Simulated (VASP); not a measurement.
AlC6:

```
Al C
1.0
     4.73179    0.00000    0.00000
     0.00000    4.73179    0.00000
     0.00000    0.00000    4.73179
Al C
1 6
Direct
  0.00000 0.00000 0.00000
  0.21000 0.50000 0.50000
  0.50000 0.21000 0.50000
  0.79000 0.50000 0.50000
  0.50000 0.79000 0.50000
  0.50000 0.50000 0.21000
  0.50000 0.50000 0.79000
```

The cell was built by a generator and needn't be a form met in nature.

The cell isn't the ideal one: species swapped into the SiB6 type (Pm-3m, No. 221).

| Quantity | Value |
| --- | --- |
| Program | VASP 6.6.1 |
| Task | relaxation of cell and atoms |
| Functional | PBE |
| Potentials or basis | VASP PAW PBE potentials, release 64 (Al, C) |
| Cutoff | 600 eV |
| k mesh | 4 × 4 × 4 |
| Occupations | gaussian, width 0.1 eV |
| Spin | no spin polarisation |

At the start: pressure -16.9 GPa; volume 15.13 Å³/atom.

Task: Where does the relaxation end?

Result: Over 20 steps the energy falls by 976.2 meV/atom and the volume is 8.44 Å³/atom (-44.3 %); space group Pm-3m (No. 221, to 0.05 Å).

Step by step:
```tsv
step	energy change (eV)	largest force (eV/Å)	pressure (GPa)	volume (Å³)
1	0.0000	1.2829	-16.94	105.94
2	-1.9368	1.3311	-10.21	83.25
3	-2.0301	2.9313	-5.55	77.46
4	-3.0502	4.4336	6.30	63.34
5	-1.6658	5.3508	117.24	42.93
6	-2.9302	5.7787	14.87	59.41
7	-3.2988	8.7530	41.81	50.73
8	-3.6388	8.0902	48.65	49.46
9	-3.8695	5.5639	66.54	47.11
10	-4.1844	5.2123	61.26	47.63
11	-4.9999	4.1990	46.96	49.24
12	-6.1180	2.5438	24.59	52.57
13	-6.8288	0.2463	-2.19	59.66
14	-6.8296	0.3076	-1.54	59.39
15	-6.8288	0.3694	-0.88	59.13
16	-6.8315	0.2218	-0.13	59.01
17	-6.8325	0.0736	0.63	58.89
18	-6.8325	0.0655	0.67	58.88
19	-6.8327	0.0528	0.57	58.92
20	-6.8332	0.0142	0.25	59.06
```

Final structure:
```cif
data_structure
_symmetry_space_group_name_H-M 'P 1'
_symmetry_Int_Tables_number 1
_cell_length_a 3.8943
_cell_length_b 3.8943
_cell_length_c 3.8943
_cell_angle_alpha 90.000
_cell_angle_beta 90.000
_cell_angle_gamma 90.000
_cell_volume 59.06
loop_
_atom_site_label
_atom_site_type_symbol
_atom_site_fract_x
_atom_site_fract_y
_atom_site_fract_z
_atom_site_occupancy
Al1 Al 0.00000 0.00000 0.00000 1
C1 C 0.17322 0.50000 0.50000 1
C2 C 0.50000 0.17322 0.50000 1
C3 C 0.82678 0.50000 0.50000 1
C4 C 0.50000 0.82678 0.50000 1
C5 C 0.50000 0.50000 0.17322 1
C6 C 0.50000 0.50000 0.82678 1
```

Caveat: the volume moved by over 15 % at a fixed basis, so the end points are rough.

Timing: the PBE cell relaxation behind this (7 atoms in its input) took 2.8 min of wall time on one MPI rank of Intel Xeon 6975P-C (Granite Rapids). Command: `mpirun -np 1 vasp_std > vasp.out`. The host was shared, so the time is rough.

Follow-up:

There is a warning in the output of the VASP run above:

```
Your highest band is occupied at some k-points! Unless you are
performing a calculation for an insulator or semiconductor, without
unoccupied bands, you have included TOO FEW BANDS!! Please increase
the parameter NBANDS in file INCAR to ensure that the highest band
is unoccupied at all k-points. It is always recommended to include
a few unoccupied bands to accelerate the convergence of
molecular-dynamics runs (even for insulators or semiconductors),
since the presence of unoccupied bands improves wavefunction
prediction and helps to suppress 'band-crossings'.
```

With 17 bands the highest one wasn't always empty. A run without an empty band can't tell whether further states should be occupied, and if they should, its results are off.

So the calculation was run again with this line in the INCAR, all else as before:

```
NBANDS = 24
```

The warning no longer appears.

|  | first run | second run |
| --- | --- | --- |
| relaxed volume per atom (Å³) | 8.44 | 8.46 |
| relaxed length of the first cell vector (Å) | 3.894 | 3.897 |

Here the values hardly move, which could only be known by checking.

Both runs used VASP 6.6.1, the later one in a build with local bug fixes. The second took 249 s on one core of an Intel Xeon 6975P-C, on a shared host.
